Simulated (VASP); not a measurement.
# SrTiO3 (Pm-3m) in VASP: dielectric tensor with r2SCAN

Aim: the dielectric tensor of SrTiO3 with r2SCAN.

Program: VASP 6.6.1. These are calculated values, not measurements. Logs are shortened: lines on timing, memory, paths and dates and some standing lists are left out, and cuts for length are marked.

## 1. The cell of the first run

The structure is cubic, space group Pm-3m (No. 221). Conventional cell: a = 3.907 Å, b = 3.907 Å, c = 3.907 Å, α = 90.00°, β = 90.00°, γ = 90.00°. Within 3.6 Å of Sr (site symmetry m-3m) lie 12 O at 2.76 Å and 8 Ti at 3.38 Å. Within 2.6 Å of Ti (site symmetry m-3m) lie 6 O at 1.95 Å. O (site symmetry 4/mmm) has 2 Ti at 1.95 Å within 2.6 Å.

## 2. Dielectric tensor, r2SCAN

INCAR

```
PREC = Accurate
ENCUT = 520
EDIFF = 1E-8
ISMEAR = 0
SIGMA = 0.01
LREAL = False
LASPH = True
NELM = 80
ALGO = Normal
ISIF = 2
LWAVE = False
LCHARG = False
METAGGA = R2SCAN
LMIXTAU = True
LCALCEPS = True
```

KPOINTS

```
Automatic mesh
0
Gamma
  6 6 6
```

POSCAR

```
SrTiO3
1.0
    3.9068515088      0.0000000000      0.0000000000
    0.0000000000      3.9068515088      0.0000000000
    0.0000000000      0.0000000000      3.9068515088
Sr Ti O
1 1 3
Direct
    0.0000000000      0.0000000000      0.0000000000
    0.5000000000      0.5000000000      0.5000000000
    0.5000000000      0.5000000000      0.0000000000
    0.5000000000      0.0000000000      0.5000000000
    0.0000000000      0.5000000000      0.5000000000
```

Potentials or basis: VASP PAW PBE potentials, release 64 (Sr_sv, Ti_sv, O).

Started as:

```console
$ cat potpaw_PBE.64/Sr_sv/POTCAR potpaw_PBE.64/Ti_sv/POTCAR potpaw_PBE.64/O/POTCAR > POTCAR
$ mpirun -np 1 vasp_std > vasp.out
```

OUTCAR:

```text
PREC = Accurate
   ENCUT = 520
   EDIFF = 1E-8
   ISMEAR = 0
   LREAL = False
   LASPH = True
   NELM = 80
   ISIF = 2
   METAGGA = R2SCAN

 ion  position               nearest neighbor table
   1  0.000  0.000  0.000-   3 2.76   4 2.76   5 2.76   4 2.76   5 2.76   3 2.76   5 2.76   5 2.76
                             3 2.76   4 2.76   4 2.76   3 2.76   2 3.38   2 3.38   2 3.38   2 3.38
   2  0.500  0.500  0.500-   3 1.95   4 1.95   5 1.95   3 1.95   4 1.95   5 1.95   1 3.38   1 3.38
                             1 3.38   1 3.38   1 3.38   1 3.38   1 3.38   1 3.38
   3  0.500  0.500  0.000-   2 1.95   2 1.95   1 2.76   1 2.76   1 2.76   1 2.76
   4  0.500  0.000  0.500-   2 1.95   2 1.95   1 2.76   1 2.76   1 2.76   1 2.76
   5  0.000  0.500  0.500-   2 1.95   2 1.95   1 2.76   1 2.76   1 2.76   1 2.76

  LATTYP: Found a simple cubic cell.
 ALAT       =     3.9068515088

  Lattice vectors:

 A1 = (   3.9068515088,   0.0000000000,   0.0000000000)
 A2 = (   0.0000000000,   3.9068515088,   0.0000000000)
 A3 = (   0.0000000000,   0.0000000000,   3.9068515088)

Analysis of symmetry for initial positions (statically):
=====================================================================
 Subroutine PRICEL returns:
 Original cell was already a primitive cell.

 Routine SETGRP: Setting up the symmetry group for a
 simple cubic supercell.

 Subroutine GETGRP returns: Found 48 space group operations
 (whereof 48 operations were pure point group operations)
 out of a pool of 48 trial point group operations.

The static configuration has the point symmetry O_h .

Analysis of symmetry for dynamics (positions and initial velocities):
=====================================================================
 Subroutine PRICEL returns:
 Original cell was already a primitive cell.

 Routine SETGRP: Setting up the symmetry group for a
 simple cubic supercell.

 Subroutine GETGRP returns: Found 48 space group operations
 (whereof 48 operations were pure point group operations)
 out of a pool of 48 trial point group operations.

The dynamic configuration has the point symmetry O_h .

 Subroutine INISYM returns: Found 48 space group operations
 (whereof 48 operations are pure point group operations),
 and found     1 'primitive' translations

----------------------------------------------------------------------------------------

                                     Primitive cell

  volume of cell :      59.6322

  direct lattice vectors                    reciprocal lattice vectors
     3.906851509  0.000000000  0.000000000     0.255960586  0.000000000  0.000000000
     0.000000000  3.906851509  0.000000000     0.000000000  0.255960586  0.000000000
     0.000000000  0.000000000  3.906851509     0.000000000  0.000000000  0.255960586

  length of vectors
     3.906851509  3.906851509  3.906851509     0.255960586  0.255960586  0.255960586

  position of ions in fractional coordinates (direct lattice)
     0.000000000  0.000000000  0.000000000
     0.500000000  0.500000000  0.500000000
     0.500000000  0.500000000  0.000000000
     0.500000000  0.000000000  0.500000000
     0.000000000  0.500000000  0.500000000

  ion indices of the primitive-cell ions
   primitive index   ion index
                 1           1
                 2           2
                 3           3
                 4           4
                 5           5

----------------------------------------------------------------------------------------

 KPOINTS: Automatic mesh

Automatic generation of k-mesh.
 Grid dimensions read from file:
 generate k-points for:    6    6    6

 Generating k-lattice:

  Cartesian coordinates                     Fractional coordinates (reciprocal lattice)
     0.042660098  0.000000000  0.000000000     0.166666667  0.000000000  0.000000000
     0.000000000  0.042660098  0.000000000     0.000000000  0.166666667  0.000000000
     0.000000000  0.000000000  0.042660098     0.000000000  0.000000000  0.166666667

  Length of vectors
     0.042660098  0.042660098  0.042660098

  Shift w.r.t. Gamma in fractional coordinates (k-lattice)
     0.000000000  0.000000000  0.000000000

 Subroutine IBZKPT returns following result:
 ===========================================

 Found     20 irreducible k-points:

 Following reciprocal coordinates:
            Coordinates               Weight
  0.000000  0.000000  0.000000      1.000000
  0.166667  0.000000  0.000000      6.000000
  0.333333  0.000000  0.000000      6.000000
  0.500000  0.000000  0.000000      3.000000
  0.166667  0.166667  0.000000     12.000000
  0.333333  0.166667  0.000000     24.000000
[... 12 lines left out ...]
  0.500000  0.500000  0.333333      6.000000
  0.500000  0.500000  0.500000      1.000000
   k-points           NKPTS =     20   k-points in BZ     NKDIM =     20   number of bands    NBANDS=     24
   number of dos      NEDOS =    301   number of ions     NIONS =      5
   total plane-waves  NPLWV =  27000
   dimension x,y,z NGX =    30 NGY =   30 NGZ =   30
   dimension x,y,z NGXF=    60 NGYF=   60 NGZF=   60
   ions per type =               1   1   3
   NGX,Y,Z   is equivalent  to a cutoff of  12.77, 12.77, 12.77 a.u.
   NGXF,Y,Z  is equivalent  to a cutoff of  25.53, 25.53, 25.53 a.u.
 SYSTEM =  unknown system
   PREC   = accura    normal or accurate (medium, high low for compatibility)
   ISTART =      0    job   : 0-new  1-cont  2-samecut
   ICHARG =      2    charge: 1-file 2-atom 10-const
   ISPIN  =      1    spin polarized calculation?
   LNONCOLLINEAR =      F non collinear calculations
   LSORBIT =      F    spin-orbit coupling
   LASPH  =      T    aspherical Exc in radial PAW
   ENCUT  =  520.0 eV  38.22 Ry    6.18 a.u.   7.26  7.26  7.26*2*pi/ulx,y,z
   NELM   =     80;   NELMIN=  2; NELMDL= -5     # of ELM steps
   EDIFF  = 0.1E-07   stopping-criterion for ELM
   LREAL  =      F    real-space projection
   EDIFFG = 0.1E-06   stopping-criterion for IOM
   NSW    =      0    number of steps for IOM
   IBRION =     -1    ionic relax: 0-MD 1-quasi-New 2-CG
   NFREE  =      0    steps in history (QN), initial steepest desc. (CG)
   ISIF   =      2    stress and relaxation
   ISYM   =      2    0-nonsym 1-usesym 2-fastsym
   POTIM  = 0.5000    time-step for ionic-motion
   TEBEG  =    0.0;   TEEND  =   0.0 temperature during run
   PSTRESS=    0.0 pullay stress
   NELECT =      40.0000    total number of electrons
   NUPDOWN=      -1.0000    fix difference up-down
   EMIN   =  10.00;   EMAX   =-10.00  energy-range for DOS
   EFERMI =   0.00;   METHOD = LEGACY
   ISMEAR =     0;   SIGMA  =   0.01  broadening in eV -4-tet -1-fermi 0-gaus
   EFERMI_NEDOS =   21; number of points for ismear=-14 and -15
   IALGO  =     38    algorithm
   IMIX   =      4    mixing-type and parameters
     AMIX     =   0.40;   BMIX     =  1.00
     AMIX_MAG =   1.60;   BMIX_MAG =  1.00
  volume/ion in A,a.u.               =      11.93        80.48
  Fermi-wavevector in a.u.,A,eV,Ry     =   1.433072  2.708113 27.942210  2.053695
  Thomas-Fermi vector in A             =   2.552630
   LORBIT       =      0    0 simple, 1 ext, 2 COOP (PROOUT), +10 PAW based schemes
   METAGGA = R2SCAN    functional components
   LHFCALC =     F    Hartree Fock is set to
   AEXX    =    0.0000 exact exchange contribution
   IVDW    =     0    specifies the selected vdW correction
   LEPSILON=     F    determine dielectric tensor
   LRPA    =     F    only Hartree local field effects (RPA)
   LRPA       =     F
 non-spin polarized calculation
 Gauss-broadening in eV      SIGMA  =   0.01
  energy-cutoff  :      520.00
  volume of cell :       59.63
 maximum number of plane-waves:      1640
 NGX is ok and might be reduce to    30
   NGX = 15   NGY = 15   NGZ = 15

 Total electronic dipole moment: p[elc]=(    -0.00000     0.01512    -0.00000 ) |e| Angst

 number of electron      40.0000004 magnetization

 Free energy of the ion-electron system (eV)
  ---------------------------------------------------
  ext. energy  EPLUGINS =         0.00000000
  ---------------------------------------------------
  free energy    TOTEN  =       -63.32906017 eV

  energy without entropy =      -63.32906017  energy(sigma->0) =      -63.32906017

 E-fermi :   4.0281     XC(G=0): -11.9264

 val. band max:        3.8374117783   @ k =   0.5000   0.5000   0.5000
 cond. band min:   10000.0000000000   @ k =   0.0000   0.0000   0.0000
 fundamental gap:   9996.1625882217
 Fermi energy:         4.0281216189

 k-point     1 :       0.0000    0.0000    0.0000
  band No.  band energies     occupation
      1     -54.8425      2.00000
      2     -30.0387      2.00000
      3     -30.0387      2.00000
      4     -30.0387      2.00000
      5     -30.0371      2.00000
      6     -14.5757      2.00000
[... 16 lines left out ...]
     23   10000.0000      0.00000
     24   10000.0000      0.00000

 k-point     2 :       0.1667    0.0000    0.0000
  band No.  band energies     occupation
      1     -54.8422      2.00000
      2     -30.1032      2.00000
      3     -30.0380      2.00000
      4     -30.0380      2.00000
      5     -29.9866      2.00000
      6     -14.5774      2.00000
[... 16 lines left out ...]
     23   10000.0000      0.00000
     24   10000.0000      0.00000

 k-point     3 :       0.3333    0.0000    0.0000
  band No.  band energies     occupation
      1     -54.8413      2.00000
      2     -30.1639      2.00000
      3     -30.0366      2.00000
      4     -30.0366      2.00000
      5     -29.9533      2.00000
      6     -14.6676      2.00000
[... 16 lines left out ...]
     23   10000.0000      0.00000
     24   10000.0000      0.00000
[... 514 lines left out ...]
 k-point    23 :       0.0000    0.0000    0.5000
  band No.  band energies     occupation
      1     -54.8409      2.00000
      2     -30.1894      2.00000
      3     -30.0359      2.00000
      4     -30.0359      2.00000
      5     -29.9413      2.00000
      6     -14.7357      2.00000
[... 16 lines left out ...]
     23   10000.0000      0.00000
     24   10000.0000      0.00000

 k-point    24 :       0.0000    0.1667    0.1667
  band No.  band energies     occupation
      1     -54.8417      2.00000
      2     -30.1130      2.00000
      3     -30.0581      2.00000
      4     -30.0373      2.00000
      5     -29.9704      2.00000
      6     -14.5342      2.00000
[... 16 lines left out ...]
     23   10000.0000      0.00000
     24   10000.0000      0.00000

 [... further k-points ...]

------------------------ aborting loop because EDIFF is reached ----------------------------------------

            Ionic dipole moment: p[ion]=(   -46.88222   -46.88222   -46.88222 ) |e| Angst

 Total electronic dipole moment: p[elc]=(     0.00000    -0.00000     0.01512 ) |e| Angst

 MACROSCOPIC STATIC DIELECTRIC TENSOR (including local field effects)
 ------------------------------------------------------
           5.587582     0.000000    -0.000000
          -0.000000     5.587582     0.000000
          -0.000000    -0.000000     5.587582
 ------------------------------------------------------

 PIEZOELECTRIC TENSOR (including local field effects) (e Angst)
          XX          YY          ZZ          XY          YZ          ZX
  --------------------------------------------------------------------------------
  x     0.00000     0.00000     0.00000     0.00000     0.00000     0.00000
  y     0.00000     0.00000     0.00000     0.00000     0.00000     0.00000
  z     0.00000     0.00000     0.00000     0.00000     0.00000     0.00000

 PIEZOELECTRIC TENSOR (including local field effects) (C/m^2)
          XX          YY          ZZ          XY          YZ          ZX
  --------------------------------------------------------------------------------
  x     0.00000     0.00000     0.00000     0.00000     0.00000     0.00000
  y     0.00000     0.00000     0.00000     0.00000     0.00000     0.00000
  z     0.00000     0.00000     0.00000     0.00000     0.00000     0.00000

 BORN EFFECTIVE CHARGES (including local field effects) (in |e|, cummulative output)
 ---------------------------------------------------------------------------------
 ion    1
    1     2.50260     0.00000     0.00000
    2    -0.00000     2.50260    -0.00000
    3     0.00000     0.00000     2.50260
 ion    2
    1     7.08755     0.00000     0.00000
    2    -0.00000     7.08755    -0.00000
    3     0.00000    -0.00000     7.08755
 ion    3
    1    -1.97824    -0.00000    -0.00000
    2    -0.00000    -1.97824     0.00000
    3    -0.00000     0.00000    -5.63367
 ion    4
    1    -1.97824    -0.00000    -0.00000
    2     0.00000    -5.63367    -0.00000
    3     0.00000     0.00000    -1.97824
 ion    5
    1    -5.63367     0.00000    -0.00000
    2     0.00000    -1.97824    -0.00000
    3    -0.00000    -0.00000    -1.97824

  FORCE on cell =-STRESS in cart. coord.  units (eV):
  Direction    XX          YY          ZZ          XY          YZ          ZX
  --------------------------------------------------------------------------------------
  -------------------------------------------------------------------------------------
  Total        0.3479311      0.3479311      0.3479311      0.0000000      0.0000000     -0.0000000
  in kB        9.3480948      9.3480948      9.3480948      0.0000000      0.0000000     -0.0000000
  external PRESSURE =       9.3480948 kB  Pullay stress =       0.0000000 kB

 VOLUME and BASIS-vectors are now :
 -----------------------------------------------------------------------------
  energy-cutoff  :      520.00
  volume of cell :       59.63
      direct lattice vectors                 reciprocal lattice vectors
     3.906851509  0.000000000  0.000000000     0.255960586  0.000000000  0.000000000
     0.000000000  3.906851509  0.000000000     0.000000000  0.255960586  0.000000000
     0.000000000  0.000000000  3.906851509     0.000000000  0.000000000  0.255960586

 POSITION                                       TOTAL-FORCE (eV/Angst)
 -----------------------------------------------------------------------------------
      0.00000      0.00000      0.00000         0.000000      0.000000      0.000000
      1.95343      1.95343      1.95343         0.000000      0.000000      0.000000
      1.95343      1.95343      0.00000         0.000000      0.000000      0.000000
      1.95343      0.00000      1.95343         0.000000      0.000000      0.000000
      0.00000      1.95343      1.95343         0.000000      0.000000      0.000000
 -----------------------------------------------------------------------------------
    total drift:                                0.000000      0.000000     -0.000000

  FREE ENERGIE OF THE ION-ELECTRON SYSTEM (eV)
  ---------------------------------------------------
  free  energy   TOTEN  =       -63.3290601658 eV

  energy  without entropy=      -63.3290601658  energy(sigma->0) =      -63.32906017
```

Run time: 58 min. Hardware: 1 thread of Intel Xeon 8259CL, shared host; peak memory 0.39 GiB.

Results:

```yaml
Band_gap_on_the_k_mesh: 2.27 eV (least direct gap 2.66 eV)
Electronic_dielectric_tensor_diagonal: 5.59
Born_charges_mean_of_the_diagonal: Sr +2.50; Ti +7.09; O -3.20 e
```

Levels at points of the mesh, in eV from the valence-band top:
```tsv
k point	band 16	band 17	band 18	band 19	band 20	band 21	band 22	band 23	band 24
(0.00, 0.00, 0.00)	-1.21	-1.21	-0.38	-0.38	-0.38	2.27	2.27	2.27	4.59
(0.50, 0.00, 0.00)	-2.36	-2.36	-2.00	-0.77	-0.77	2.43	4.17	4.17	4.60
(0.50, 0.50, 0.00)	-2.85	-1.79	-1.61	-1.61	-0.09	4.18	4.18	4.66	5.63
(0.50, 0.50, 0.50)	-3.79	-3.79	0.00	0.00	0.00	4.87	4.87	4.87	7.63
```

Electronic dielectric tensor:
```
5.59 0.00 0.00
0.00 5.59 0.00
0.00 0.00 5.59
```

Born effective charge tensors (e):
atom 1, Sr
```
2.50 0.00 0.00
0.00 2.50 0.00
0.00 0.00 2.50
```
atom 2, Ti
```
7.09 0.00 0.00
0.00 7.09 0.00
0.00 0.00 7.09
```
atom 3, O
```
-1.98  0.00  0.00
 0.00 -1.98  0.00
 0.00  0.00 -5.63
```
atom 4, O
```
-1.98  0.00  0.00
 0.00 -5.63  0.00
 0.00  0.00 -1.98
```
atom 5, O
```
-5.63  0.00  0.00
 0.00 -1.98  0.00
 0.00  0.00 -1.98
```

Dipole moments of the cell (e·Å, modulo the quantum; the electronic one includes what the last applied field induces): ionic -46.882, -46.882, -46.882; electronic 0.000, 0.000, 0.015

Caveat: the PAW data sets were made with another functional, which shifts forces and pressure a little.

Where the log of VASP gives a gap of about 10000 eV, its empty bands hold a placeholder energy. The results here don't use that gap.

A field or a displacement lowers the symmetry, so a later listing in VASP's log can have more k points than the NKPTS at its start.

A closer look at the VASP input:

The output of the VASP run above holds a warning:

```
One or more components of EFIELD_PEAD are too large for comfort. In
all probability, you are too near to the onset of Zener tunneling.
Possible SOLUTIONS:
) Choose a smaller electric field.
) Use a less dense grid of k-points.
```

The finite field is too strong for this gap and k mesh. Near the onset of Zener tunnelling the polarised state is no longer stable, and the response needn't be linear. A weaker field also needs a tight EDIFF, as the signal shrinks with it.

So the calculation was run again with this line in the INCAR, all else as before:

```
EFIELD_PEAD = 0.002 0.002 0.002
```

The warning no longer appears.

|  | first run | second run |
| --- | --- | --- |
| electronic dielectric constant, mean of the diagonal | 5.59 | 5.50 |
| largest Born charge in size, mean of the diagonal (e) | 7.09 | 6.89 |

With the change the largest Born charge falls by 0.20 e and the dielectric constant falls by 0.09 (1.6 %). The weaker field's signal is nearer the noise of the electronic convergence, so the difference is a guide to the uncertainty rather than a correction.

Both runs used VASP 6.6.1, the later one in a build with local bug fixes that don't change this comparison. The second took 29 min on one core of an Intel Xeon Platinum 8259CL, on a shared host.
